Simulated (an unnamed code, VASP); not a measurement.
# Cross-check of Mo2C between VASP and the unnamed code, part 2 of 2

One calculation is typed for both programs; each brings its own data sets. How far apart do they land? The cell is taken from a series of runs on this material, whose earlier steps may have relaxed, scaled, displaced or heated it; both programs get it as it stands.

VASP 6.6.1 and the unnamed code.

So far: The starting structure; the unnamed code: zone-centre phonons, PBEsol.

## 3. VASP: zone-centre phonons, PBEsol

Level of this step: PBEsol; plane waves and PAW (C, Mo_sv) (VASP).

The same cell, functional, mesh and smearing now go to VASP, with its own data sets.

Lines of VASP's logs that name or quote its potential files are left out.

The input, INCAR:

```
SYSTEM = Mo2C
PREC = Accurate
ENCUT = 600
EDIFF = 1E-08
NELM = 120
ISMEAR = 1
SIGMA = 0.2
LREAL = .FALSE.
ALGO = Normal
GGA = PS
NBANDS = 22
LASPH = .TRUE.
LORBIT = 11
LWAVE = .FALSE.
LCHARG = .FALSE.
ISIF = 2
LDIPOL = .TRUE.
IDIPOL = 3
DIPOL = 0.5 0.5 0.35
LVHAR = .TRUE.
IBRION = 8
GGA_COMPAT = .FALSE.
NELMDL = -8
KPAR = 2
```

The input, POSCAR:

```
Mo2C
1.0
    3.0486958949      0.0000000000      0.0000000000
   -1.5243479474      2.6402480934      0.0000000000
    0.0000000000      0.0000000000     28.6000000000
C Mo
1 2
Direct
    0.0000000000      0.0000000000      0.3496503497
    0.3333333333      0.6666666667      0.3882001410
    0.6666666667      0.3333333333      0.3111005584
```

The input, KPOINTS:

```
Automatic mesh
0
Gamma
18 18 1
0 0 0
```

Potentials, in the order of the species: C and Mo_sv (PBE family, release 64).

Launch:

```
> mpirun -np 2 vasp_std
```

Numbers of over 12 decimals in the logs are rounded to 6 here.

Output:

```text
[banner, memory and clock lines left out]
running    2 mpi-ranks, on    1 nodes
 distrk:  each k-point on    1 cores,    2 groups
 distr:  one band on    1 cores,    1 groups

 POSCAR found type information on POSCAR C Mo
 POSCAR found :  2 types and       3 ions
|                                                                             |
|               ----> ADVICE to this user running VASP <----                  |
|                                                                             |
|     You enforced a specific xc type in the INCAR file but a different       |
|     [... a line on the potential file left out ...]
|     I HOPE YOU KNOW WHAT YOU ARE DOING!                                     |
|                                                                             |

 LDA part: xc-table for (Slater+PW92), standard interpolation
 POSCAR, INCAR and KPOINTS ok, starting setup
 FFT: planning ... GRIDC
 FFT: planning ... GRID_SOFT
 FFT: planning ... GRID
 WAVECAR not read
 entering main loop
       N       E                     dE             d eps       ncg     rms          rms(c)
DAV:   1     0.287735103412E+03    0.28774E+03   -0.18956E+04  2180   0.129E+03
DAV:   2    -0.182317511807E+02   -0.30597E+03   -0.29578E+03  2142   0.331E+02
DAV:   3    -0.353909161006E+02   -0.17159E+02   -0.16249E+02  2068   0.703E+01
DAV:   4    -0.359651155112E+02   -0.57420E+00   -0.56402E+00  2040   0.117E+01
DAV:   5    -0.359821201473E+02   -0.17005E-01   -0.16972E-01  2030   0.179E+00
DAV:   6    -0.359829279729E+02   -0.80783E-03   -0.80769E-03  2212   0.324E-01
DAV:   7    -0.359829347451E+02   -0.67722E-05   -0.67718E-05  2098   0.330E-02
DAV:   8    -0.359829348880E+02   -0.14292E-06   -0.14269E-06  2198   0.420E-03    0.364E+01
DAV:   9    -0.308109147224E+02    0.51720E+01   -0.28371E+01  1814   0.339E+01    0.676E+00
DAV:  10    -0.306468921173E+02    0.16402E+00   -0.11156E+00  1928   0.783E+00    0.443E+00
DAV:  11    -0.306047391897E+02    0.42153E-01   -0.18981E-01  2000   0.234E+00    0.506E-01
DAV:  12    -0.305998549593E+02    0.48842E-02   -0.23599E-02  1966   0.779E-01    0.215E-01
DAV:  13    -0.305996565845E+02    0.19837E-03   -0.21584E-03  2044   0.354E-01    0.983E-02
DAV:  14    -0.305999687282E+02   -0.31214E-03   -0.19736E-04  2136   0.697E-02    0.446E-02
[...]
DAV:  21    -0.306013724140E+02   -0.56493E-05   -0.70831E-08  1766   0.991E-04    0.629E-04
DAV:  22    -0.306013856675E+02   -0.13254E-04   -0.84450E-07  1620   0.144E-03    0.450E-04
DAV:  23    -0.306013907925E+02   -0.51250E-05   -0.15891E-07  1612   0.717E-04    0.253E-04
DAV:  24    -0.306013934134E+02   -0.26209E-05   -0.92512E-08  1540   0.542E-04    0.670E-05
DAV:  25    -0.306013939479E+02   -0.53455E-06   -0.10814E-08  1440   0.211E-04    0.292E-05
DAV:  26    -0.306013940772E+02   -0.12927E-06   -0.15803E-09  1282   0.102E-04    0.149E-05
DAV:  27    -0.306013941285E+02   -0.51340E-07   -0.11930E-09  1254   0.811E-05    0.736E-06
DAV:  28    -0.306013941298E+02   -0.12888E-08    0.39570E-10  1234   0.356E-05
   1 F= -.30601394E+02 E0= -.30598251E+02  d E =-.942940E-02
 Linear response reoptimize wavefunctions to high precision
DAV:   1    -0.306013941289E+02    0.92950E-09    0.42958E-10  1240   0.250E-05
DAV:   2    -0.306013941289E+02    0.43656E-10    0.50213E-10  1222   0.915E-06
 Linear response DOF=           4
 Linear response progress:
  Degree of freedom:   1/  4
       N       E                     dE             d eps       ncg     rms          rms(c)
RMM:   1    -0.127111574678E+00   -0.12711E+00    0.18560E-02  8673   0.188E+00
RMM:   2    -0.116187990455E+00    0.10924E-01   -0.13731E-02  6231   0.471E-01    0.308E-01
RMM:   3    -0.116549636300E+00   -0.36165E-03   -0.18025E-03  6251   0.192E-01    0.165E-01
RMM:   4    -0.117429256339E+00   -0.87962E-03   -0.82089E-04  6386   0.137E-01    0.197E-02
RMM:   5    -0.117302282033E+00    0.12697E-03   -0.49577E-05  6552   0.383E-02    0.499E-03
RMM:   6    -0.117298032749E+00    0.42493E-05   -0.62895E-06  7549   0.981E-03    0.188E-03
RMM:   7    -0.117292331417E+00    0.57013E-05   -0.37513E-07  6626   0.247E-03    0.370E-04
RMM:   8    -0.117296608850E+00   -0.42774E-05   -0.42854E-08  7482   0.893E-04    0.158E-04
RMM:   9    -0.117297343963E+00   -0.73511E-06    0.53191E-08  7668   0.285E-04    0.268E-05
RMM:  10    -0.117297636643E+00   -0.29268E-06    0.46069E-09  7187   0.777E-05    0.100E-05
RMM:  11    -0.117297585521E+00    0.51123E-07    0.26015E-09  7326   0.299E-05    0.558E-06
RMM:  12    -0.117297621893E+00   -0.36372E-07    0.66373E-10  7347   0.125E-05    0.822E-07
RMM:  13    -0.117297615567E+00    0.63253E-08    0.93453E-10  7046   0.532E-06    0.270E-07
 first order change of Fermi-energy   0.14557E-02
 force on displaced ion       1 direction 1 : -16.594   0.000   0.000
 Linear response progress:
  Degree of freedom:   2/  4
       N       E                     dE             d eps       ncg     rms          rms(c)
RMM:   1    -0.156708422106E+00   -0.15671E+00   -0.59559E-02  4460   0.208E+00
RMM:   2    -0.145569112812E+00    0.11139E-01   -0.14490E-02  2547   0.613E-01    0.763E-01
RMM:   3    -0.214513129503E+00   -0.68944E-01   -0.78947E-02  3129   0.104E+00    0.153E+00
RMM:   4    -0.138073064992E+00    0.76440E-01   -0.62477E-02  3024   0.104E+00    0.519E-01
[...]
RMM:   6    -0.136872693339E+00    0.24829E-02   -0.15087E-03  2463   0.188E-01    0.114E-02
RMM:   7    -0.136888162139E+00   -0.15469E-04   -0.12236E-04  2889   0.436E-02    0.105E-02
RMM:   8    -0.136874871102E+00    0.13291E-04   -0.25771E-06  2619   0.948E-03    0.465E-03
[... 13 lines left out ...]
RMM:  22    -0.136894317082E+00   -0.46476E-07   -0.77249E-09  2327   0.465E-06    0.920E-07
RMM:  23    -0.136894341562E+00   -0.24480E-07   -0.46255E-10  2377   0.482E-06    0.142E-07
RMM:  24    -0.136894340873E+00    0.68849E-09    0.32561E-09  1465   0.292E-06    0.883E-08
 first order change of Fermi-energy  -0.26720E-01
 force on displaced ion       1 direction 3 :   0.000   0.000   1.214
 Linear response progress:
  Degree of freedom:   3/  4
       N       E                     dE             d eps       ncg     rms          rms(c)
RMM:   1    -0.764560252098E+00   -0.76456E+00    0.37545E+00  7394   0.208E+01
RMM:   2    -0.556690212171E+00    0.20787E+00   -0.30793E-01 10445   0.399E+00    0.221E-01
RMM:   3    -0.555793432453E+00    0.89678E-03   -0.11110E-02 14544   0.612E-01    0.130E-01
[... 4 lines left out ...]
RMM:   8    -0.554607386846E+00   -0.81361E-04   -0.18537E-04 14475   0.116E-02    0.116E-03
RMM:   9    -0.554609691719E+00   -0.23049E-05   -0.10012E-04 15931   0.496E-03    0.348E-04
RMM:  10    -0.554608087804E+00    0.16039E-05   -0.63094E-05 15817   0.263E-03    0.115E-04
RMM:  11    -0.554607089433E+00    0.99837E-06   -0.40139E-05 15793   0.157E-03    0.937E-05
RMM:  12    -0.554608233892E+00   -0.11445E-05   -0.25842E-05 15506   0.101E-03    0.491E-05
RMM:  13    -0.554609340058E+00   -0.11062E-05   -0.16399E-05 15882   0.654E-04    0.288E-05
RMM:  14    -0.554610005001E+00   -0.66494E-06   -0.10063E-05 15888   0.420E-04    0.154E-05
[...]
RMM:  23    -0.554610697999E+00    0.17506E-07   -0.19999E-07 12693   0.152E-05    0.687E-06
RMM:  24    -0.554610732400E+00   -0.34401E-07   -0.14311E-07 14995   0.132E-05    0.532E-06
RMM:  25    -0.554610748003E+00   -0.15603E-07   -0.91696E-08 15130   0.105E-05    0.465E-06
RMM:  26    -0.554610762002E+00   -0.13998E-07   -0.59038E-08 14296   0.897E-06    0.398E-06
RMM:  27    -0.554610787542E+00   -0.25540E-07   -0.37914E-08 16107   0.880E-06    0.254E-06
RMM:  28    -0.554610817654E+00   -0.30112E-07   -0.21674E-08 17072   0.850E-06    0.855E-07
RMM:  29    -0.554610828060E+00   -0.10407E-07   -0.88371E-09 14110   0.688E-06    0.308E-07
RMM:  30    -0.554610828189E+00   -0.12837E-09   -0.40640E-09 10279   0.620E-06    0.259E-07
 first order change of Fermi-energy   0.34679E-03
 force on displaced ion       2 direction 1 :  -8.893   0.003   0.001
 Linear response progress:
  Degree of freedom:   4/  4
       N       E                     dE             d eps       ncg     rms          rms(c)
RMM:   1    -0.103227927818E+01   -0.10323E+01    0.37700E+00  1998   0.205E+01
RMM:   2    -0.868773947507E+00    0.16351E+00   -0.31038E-01  2444   0.403E+00    0.157E+00
RMM:   3    -0.195669208187E+01   -0.10879E+01   -0.11290E+00  3084   0.431E+00    0.644E+00
RMM:   4    -0.748686524107E+00    0.12080E+01   -0.51853E-01  3295   0.310E+00    0.733E-01
RMM:   5    -0.740177013324E+00    0.85095E-02   -0.64533E-02  3608   0.930E-01    0.179E-01
RMM:   6    -0.740669614691E+00   -0.49260E-03   -0.91854E-03  3481   0.400E-01    0.512E-02
RMM:   7    -0.740891116445E+00   -0.22150E-03   -0.18074E-03  3649   0.163E-01    0.241E-02
RMM:   8    -0.740917184720E+00   -0.26068E-04   -0.36175E-04  3251   0.744E-02    0.122E-02
RMM:   9    -0.740987343905E+00   -0.70159E-04   -0.79254E-05  3583   0.352E-02    0.740E-03
RMM:  10    -0.741053926361E+00   -0.66582E-04    0.11043E-05  3180   0.186E-02    0.535E-03
RMM:  11    -0.741118624232E+00   -0.64698E-04   -0.66303E-06  3311   0.115E-02    0.178E-03
RMM:  12    -0.741143363290E+00   -0.24739E-04   -0.76759E-06  3180   0.768E-03    0.112E-03
RMM:  13    -0.741148245630E+00   -0.48823E-05   -0.91676E-07  3218   0.423E-03    0.586E-04
RMM:  14    -0.741132486419E+00    0.15759E-04   -0.77189E-07  3328   0.320E-03    0.813E-04
[...]
RMM:  18    -0.741099159064E+00    0.97624E-06   -0.14454E-08  3323   0.396E-04    0.602E-05
RMM:  19    -0.741100039390E+00   -0.88033E-06    0.33112E-08  3032   0.234E-04    0.261E-05
RMM:  20    -0.741100832156E+00   -0.79277E-06   -0.18460E-08  3265   0.161E-04    0.207E-05
RMM:  21    -0.741101662256E+00   -0.83010E-06   -0.12429E-08  3273   0.105E-04    0.178E-05
RMM:  22    -0.741103103852E+00   -0.14416E-05   -0.14379E-08  3157   0.979E-05    0.144E-05
RMM:  23    -0.741103679433E+00   -0.57558E-06   -0.48705E-08  3254   0.467E-05    0.598E-06
RMM:  24    -0.741104023283E+00   -0.34385E-06   -0.75460E-09  3164   0.311E-05    0.129E-06
RMM:  25    -0.741104027317E+00   -0.40339E-08   -0.17250E-08  3205   0.205E-05    0.117E-06
 first order change of Fermi-energy  -0.65989E+00
 force on displaced ion       2 direction 3 :  -0.000   0.000 -45.917
 Linear response finished
```

OUTCAR, selected parts (step 3):

```text
ion  position               nearest neighbor table
   1  0.000  0.000  0.350-   2 2.08   3 2.08   2 2.08   3 2.08   3 2.08   2 2.08
   2  0.333  0.667  0.388-   1 2.08   1 2.08   1 2.08   3 2.82   3 2.82   3 2.82
   3  0.667  0.333  0.311-   1 2.08   1 2.08   1 2.08   2 2.82   2 2.82   2 2.82

  LATTYP: Found a hexagonal cell.
 ALAT       =     3.0486958949
 C/A-ratio  =     9.3810602913

 Subroutine GETGRP returns: Found 12 space group operations
 (whereof  6 operations were pure point group operations)

The static configuration has the point symmetry C_3v.
 The point group associated with its full space group is D_3d.

 Found     37 irreducible k-points:

   k-points           NKPTS =     37   k-points in BZ     NKDIM =     37   number of bands    NBANDS=     22

   dimension x,y,z NGX =    24 NGY =   24 NGZ =  240
   dimension x,y,z NGXF=    48 NGYF=   48 NGZF=  480

   ENCUT  =  600.0 eV  44.10 Ry    6.64 a.u.   6.09  6.09 57.12*2*pi/ulx,y,z

   NELECT =      32.0000    total number of electrons

 k-points in reciprocal lattice and weights: Automatic mesh
   0.00000000  0.00000000  0.00000000       0.003
   0.05555556  0.00000000  0.00000000       0.019
   0.11111111  0.00000000  0.00000000       0.019
   0.16666667  0.00000000  0.00000000       0.019
   0.22222222  0.00000000  0.00000000       0.019
   0.27777778  0.00000000  0.00000000       0.019
   0.33333333  0.00000000  0.00000000       0.019
   0.38888889  0.00000000  0.00000000       0.019
   0.44444444  0.00000000  0.00000000       0.019
[...]
0.33333333  0.27777778  0.00000000       0.037
   0.33333333  0.33333333  0.00000000       0.006

 dipolmoment           0.000000      0.000000      0.000000 electrons x Angstroem

 average (electrostatic) potential at core
       1 -57.8379       2 -83.8447       3 -83.8447

  Total       -1.9232495     -1.9232495      0.0404949     -0.0000000      0.0000000     -0.0000000
  in kB      -13.3850915    -13.3850915      0.2818290     -0.0000000      0.0000000     -0.0000000
  external PRESSURE =      -8.8294513 kB  Pullay stress =       0.0000000 kB

  energy-cutoff  :      600.00
  volume of cell :      230.21
      direct lattice vectors                 reciprocal lattice vectors
     3.048695895  0.000000000  0.000000000     0.328009101  0.189376143  0.000000000
    -1.524347947  2.640248093  0.000000000     0.000000000  0.378752286  0.000000000
     0.000000000  0.000000000 28.600000000     0.000000000  0.000000000  0.034965035

 POSITION                                       TOTAL-FORCE (eV/Angst)
 -----------------------------------------------------------------------------------
      0.00000      0.00000     10.00000         0.000000      0.000000     -0.000000
     -0.00000      1.76017     11.10252         0.000000      0.000000      0.038889
      1.52435      0.88008      8.89748        -0.000000      0.000000     -0.038889
 -----------------------------------------------------------------------------------
    total drift:                               -0.000000     -0.000000      0.000032

 Eigenvectors and eigenvalues of the dynamical matrix
 ----------------------------------------------------

   1 f  =   20.895056 THz   131.287506 2PiTHz  696.984029 cm-1    86.414967 meV
             X         Y         Z           dx          dy          dz
      0.000000  0.000000 10.000000     0.000000   -0.000000    0.601356
     -0.000000  1.760165 11.102524    -0.000000    0.000000   -0.564965
      1.524348  0.880083  8.897476    -0.000000    0.000000   -0.564965

   2 f  =   18.941176 THz   119.010917 2PiTHz  631.809613 cm-1    78.334373 meV
             X         Y         Z           dx          dy          dz
      0.000000  0.000000 10.000000     0.663240    0.707991    0.000000
     -0.000000  1.760165 11.102524    -0.117286   -0.125200   -0.000000
      1.524348  0.880083  8.897476    -0.117286   -0.125200   -0.000000

   3 f  =   18.941176 THz   119.010917 2PiTHz  631.809613 cm-1    78.334373 meV
             X         Y         Z           dx          dy          dz
      0.000000  0.000000 10.000000     0.707991   -0.663240   -0.000000
     -0.000000  1.760165 11.102524    -0.125200    0.117286    0.000000
      1.524348  0.880083  8.897476    -0.125200    0.117286    0.000000

   4 f  =    7.659061 THz    48.123299 2PiTHz  255.478771 cm-1    31.675316 meV
             X         Y         Z           dx          dy          dz
      0.000000  0.000000 10.000000    -0.000000    0.000000   -0.000000
     -0.000000  1.760165 11.102524     0.000000   -0.000000   -0.707107
      1.524348  0.880083  8.897476    -0.000000    0.000000    0.707107

   5 f  =    4.918372 THz    30.903043 2PiTHz  164.059231 cm-1    20.340743 meV
             X         Y         Z           dx          dy          dz
      0.000000  0.000000 10.000000    -0.000000   -0.000000    0.000000
     -0.000000  1.760165 11.102524    -0.483412   -0.516055    0.000000
      1.524348  0.880083  8.897476     0.483412    0.516055   -0.000000

   6 f  =    4.918372 THz    30.903043 2PiTHz  164.059231 cm-1    20.340743 meV
             X         Y         Z           dx          dy          dz
      0.000000  0.000000 10.000000     0.000000    0.000000   -0.000000
     -0.000000  1.760165 11.102524    -0.516055    0.483412   -0.000000
      1.524348  0.880083  8.897476     0.516055   -0.483412    0.000000

   7 f/i=    0.001878 THz     0.011797 2PiTHz    0.062627 cm-1     0.007765 meV
             X         Y         Z           dx          dy          dz
      0.000000  0.000000 10.000000     0.095710   -0.222939   -0.000000
     -0.000000  1.760165 11.102524     0.270614   -0.630347   -0.000000
      1.524348  0.880083  8.897476     0.270614   -0.630347    0.000000

   8 f/i=    0.001878 THz     0.011797 2PiTHz    0.062627 cm-1     0.007765 meV
             X         Y         Z           dx          dy          dz
      0.000000  0.000000 10.000000    -0.222939   -0.095710   -0.000000
     -0.000000  1.760165 11.102524    -0.630347   -0.270614   -0.000000
      1.524348  0.880083  8.897476    -0.630347   -0.270614   -0.000000

   9 f/i=   16.912204 THz   106.262509 2PiTHz  564.130387 cm-1    69.943222 meV
             X         Y         Z           dx          dy          dz
      0.000000  0.000000 10.000000     0.000000    0.000000   -0.798981
     -0.000000  1.760165 11.102524     0.000000    0.000000   -0.425223
      1.524348  0.880083  8.897476     0.000000    0.000000   -0.425223

 ELASTIC MODULI CONTR FROM IONIC RELAXATION (kBar)
 Direction    XX          YY          ZZ          XY          YZ          ZX
 --------------------------------------------------------------------------------
 XX        -257.4747   -234.4758   -292.0316     -0.0000    -32.3905     -0.0000
 YY        -234.4758   -257.4747   -292.0316     -0.0000     32.3905      0.0000
 ZZ        -292.0316   -292.0316   -346.7116     -0.0000     -0.0000     -0.0000
 XY          -0.0000     -0.0000     -0.0000    -11.4995      0.0000    -40.0156
 YZ         -32.3905     32.3905     -0.0000      0.0000    -91.2344     -0.0000
 ZX          -0.0000      0.0000     -0.0000    -40.0156     -0.0000   -139.2454
 --------------------------------------------------------------------------------

 vacuum level on the upper side and lower side of the slab         2.813         2.813
```

Energies printed during the response cycles are not total energies of the cell. The PAW data sets were made with PBE, which is usual practice but a small mismatch for other functionals.

## 4. Differences

Known differences besides the potentials themselves: the unnamed code cuts the interaction across the vacuum, VASP repeats the sheet with a dipole correction (LDIPOL); the cutoff is 420 eV in the unnamed code and 600 eV in VASP; the unnamed code makes its cores anew for this functional, VASP keeps those of its PBE data sets. Total energies have different zeros and are not compared.

Both answers:

| quantity | unnamed code | VASP | difference |
| --- | --- | --- | --- |
| frequency 1 of the sorted lists (cm⁻¹) | 0.0 | -564.1 | +564.1 |

That frequency is where the two lists differ most. Here are all the zone-centre modes by rising frequency (cm⁻¹; imaginary ones negative). Three are rigid translations and should lie at zero:

| program | modes |
| --- | --- |
| unnamed code | 0.0, 0.0, 0.0, 161.6, 161.6, 254.4, 622.5, 631.2, 631.2 |
| VASP | -564.1, -0.1, -0.1, 164.1, 164.1, 255.5, 631.8, 631.8, 697.0 |

Not compared: the zone-centre modes one by one (VASP has an acoustic mode far from zero). Where the cell holds vacuum, a pressure given here is an average over it and none of the material.

## 5. Summary of results

| Quantity | Value |
| --- | --- |
| difference in frequency 1 of the sorted lists (zone-centre phonons, PBEsol) | 564 cm⁻¹ |

**Reading.** The difference in frequency 1 of the sorted lists is 564 cm⁻¹ (zone-centre phonons, PBEsol). What causes the difference of the zone-centre phonons, PBEsol pair stays open here. How closely two codes agree says nothing of how well the functional describes the real material.

## A fault in the set-up: the dipole correction in a response run

The input of VASP's phonon run in step 3 combines linear response (IBRION = 8) with the dipole correction (LDIPOL). VASP doesn't warn of that, but in this version the combination can spoil the modes that move atoms along the normal. The modes show it: a free slab can be moved in any direction at no cost, so three of them must be zero, yet only two lie within 10 cm⁻¹ of zero.

The rerun leaves the dipole correction out. Changes to INCAR:

```diff
-LDIPOL = .TRUE.
-IDIPOL = 3
-DIPOL = 0.5 0.5 0.35
-LVHAR = .TRUE.
-KPAR = 2
+KPAR = 8
```

KPAR shares the k points among the ranks. The runs side by side:

| run | LDIPOL |
| --- | --- |
| first run | on |
| rerun | off |
| finite displacements | on |

The modes in cm⁻¹, with imaginary ones negative and each column sorted, so that a row need not be the same vibration throughout:

| no. | first run | rerun | finite displacements | unnamed code, unchanged |
| --- | --- | --- | --- | --- |
| 1 | -564.1 | -0.1 | 0.0 | 0.0 |
| 2 | -0.1 | -0.1 | 0.0 | 0.0 |
| 3 | -0.1 | -0.1 | 0.0 | 0.0 |
| 4 | 164.1 | 164.1 | 161.7 | 161.6 |
| 5 | 164.1 | 164.1 | 161.7 | 161.6 |
| 6 | 255.5 | 255.7 | 255.6 | 254.4 |
| 7 | 631.8 | 623.2 | 623.1 | 622.5 |
| 8 | 631.8 | 631.8 | 631.6 | 631.2 |
| 9 | 697.0 | 631.8 | 631.6 | 631.2 |

Finite displacements (IBRION = 6) are an independent check, and do work with the dipole correction. Row by row, the rerun and that check differ by at most 2.5 cm⁻¹. The first run was on 2 MPI ranks of Intel Xeon Platinum 8259CL at 2.50GHz (Skylake/Cascade Lake), shared host. The new runs used another build of VASP 6.6.1, on 8 MPI ranks of AMD EPYC (Zen 4) in a virtual machine, shared host.

Row by row, the first run and the rerun differ most at no. 1 (-564.1 against -0.1 cm⁻¹) and no. 9 (697.0 against 631.8 cm⁻¹). Row by row, the rerun and the unnamed code differ by at most 2.5 cm⁻¹. These values supersede the first ones. Other numbers and conclusions above still rest on the first settings, and may be off too.

[Lines on the potential files, build, host, timing and source positions are cut from VASP's logs without a mark.]

[Logs are printed without paths, hosts, clocks, repeated set-up lines and the standing remarks that a program may print on its own settings, such as how far it seeks lower states.]

[Hosts, paths, dates, database ids (printed as entryN), source tags and the programs' standing remarks are cut or masked in the printed files.]

[VASP runs that did not converge can be left out without a line of their own.]
